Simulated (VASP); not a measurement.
How long does r²SCAN take for B2Ge3C3?

The system is a crystal of composition B2Ge3C3. A run at the r²SCAN level (8 atoms, 8×8×8 k mesh) finished in 2.0 min in VASP, with 4 MPI ranks on an Intel Xeon 6975P-C (Granite Rapids). Every run below took under five minutes.

Cell: 8 atoms, space group R3m, edges of 4.471 Å, angles of 88.3°, 11.16 Å³ per atom. Single points with forces and stress, run with VASP 6.6.1. Settings: plane waves to 520 eV with PAW (B, C, Ge_d); no spin polarisation.

Method  k mesh  Gap (eV)  Pressure (GPa)  Largest force (eV/Å)  Wall time  Hardware
PBE     5×5×5   none      0.0             0.021                 23 s       1 MPI rank, Intel Xeon 6975P-C (Granite Rapids)
r²SCAN  8×8×8   none      −2.9            0.240                 2.0 min    4 MPI ranks, Intel Xeon 6975P-C (Granite Rapids)

No cost ratio is given, since the runs differ in hardware and settings.

The r²SCAN run was launched with:
    mpirun -np 4 vasp_std > vasp.out

Each time is the wall time of a single run on a shared host, where other jobs can slow it. The results hold for the settings shown, and need not be converged.

Checking the settings:

The output of one of the VASP runs behind these results (Ge3B2C3, PBE, 5×5×5 mesh) holds a warning:

```
You have a (more or less) 'small supercell' and for smaller cells
it is recommended to use the reciprocal-space projection scheme!
The real-space optimization is not efficient for small cells and it
is also less accurate ...
Therefore, set LREAL=.FALSE. in the INCAR file.
```

LREAL = Auto evaluates the projectors on a real-space grid. That approximation is meant to save time in large cells, and LREAL = .FALSE. avoids its error.

The run was repeated with this line in the INCAR, all else as before:

```
LREAL = .FALSE.
```

The warning no longer appears.

|  | first run | second run |
| --- | --- | --- |
| largest force on an atom (eV/Å) | 0.021 | 0.024 |

Here the changes are small in absolute terms, which could only be known by checking.

Both runs used VASP 6.6.1, the later one in a build with local bug fixes. The second took 27 s on one core of an Intel Xeon 6975P-C, on a shared host.
